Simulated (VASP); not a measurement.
A run of VASP 6.6.1 is set up as follows.

Contents of INCAR:

```
SYSTEM = Si3Ge
ALGO = Normal
EDIFF = 1E-6
EDIFFG = -0.04
ENCUT = 600
GGA = PE
IBRION = 2
ISIF = 3
ISMEAR = 0
LASPH = .True.
LCHARG = .False.
LREAL = .False.
LWAVE = .False.
NELM = 80
NSW = 90
PREC = Accurate
SIGMA = 0.1
```

The input KPOINTS:

```
k-points
0
Gamma
  6 6 6
  0 0 0
```

Contents of POSCAR:

```
Si3Ge
1.0
    1.4206109000      0.8201900800      9.2793915200
   -1.4206109000      0.8201900800      9.2793915200
    0.0000000000     -1.6403801700      9.2793915200
Si Ge
3 1
Direct
    0.0000000000      0.0000000000      0.0000000000
    0.2500000000      0.2500000000      0.2500000000
    0.7500000000      0.7500000000      0.7500000000
    0.5000000000      0.5000000000      0.5000000000
```

Potentials or basis: VASP PAW PBE potentials, release 64 (Si, Ge_d).

Command:

```bash
$ cat potpaw_PBE.64/Si/POTCAR potpaw_PBE.64/Ge_d/POTCAR > POTCAR
$ mpirun -np 1 vasp_std > vasp.out
```

Question: Estimate the relaxed volume.

Answer: 16.14 Å³/atom.

Question: Estimate the space group after relaxing (to 0.1 Å).

Answer: R-3m (No. 166).

Question: What does it give for the relaxed cell?

Answer: a = 10.043 Å, b = 10.043 Å, c = 10.043 Å, α = 15.69°, β = 15.69°, γ = 15.69°.

Final structure:
```cif
data_structure
_symmetry_space_group_name_H-M 'P 1'
_symmetry_Int_Tables_number 1
_cell_length_a 10.0425
_cell_length_b 10.0425
_cell_length_c 10.0425
_cell_angle_alpha 15.690
_cell_angle_beta 15.690
_cell_angle_gamma 15.690
_cell_volume 64.55
loop_
_atom_site_label
_atom_site_type_symbol
_atom_site_fract_x
_atom_site_fract_y
_atom_site_fract_z
_atom_site_occupancy
Si1 Si 0.00000 0.00000 0.00000 1
Si2 Si 0.25722 0.25722 0.25722 1
Si3 Si 0.74278 0.74278 0.74278 1
Ge1 Ge 0.50000 0.50000 0.50000 1
```

Caveat: the k points lie up to 0.44 Å⁻¹ apart in the final cell; the highest band isn't always empty, so the run may have too few bands.

Follow-up:

There is a warning in the output of the VASP run above:

```
Your highest band is occupied at some k-points! Unless you are
performing a calculation for an insulator or semiconductor, without
unoccupied bands, you have included TOO FEW BANDS!! Please increase
the parameter NBANDS in file INCAR to ensure that the highest band
is unoccupied at all k-points. It is always recommended to include
a few unoccupied bands to accelerate the convergence of
molecular-dynamics runs (even for insulators or semiconductors),
since the presence of unoccupied bands improves wavefunction
prediction and helps to suppress 'band-crossings'.
```

With 17 bands the highest one wasn't always empty. A run without an empty band can't tell whether further states should be occupied, and if they should, its results are off.

So the calculation was run again with this line in the INCAR, all else as before:

```
NBANDS = 24
```

The warning no longer appears.

|  | first run | second run |
| --- | --- | --- |
| relaxed volume per atom (Å³) | 16.14 | 16.12 |
| relaxed length of the first cell vector (Å) | 10.043 | 10.042 |

Here the values hardly move, which could only be known by checking.

Both runs used VASP 6.6.1, the later one in a build with local bug fixes. The second took 51 min on one core of an Intel Xeon 6975P-C, on a shared host.
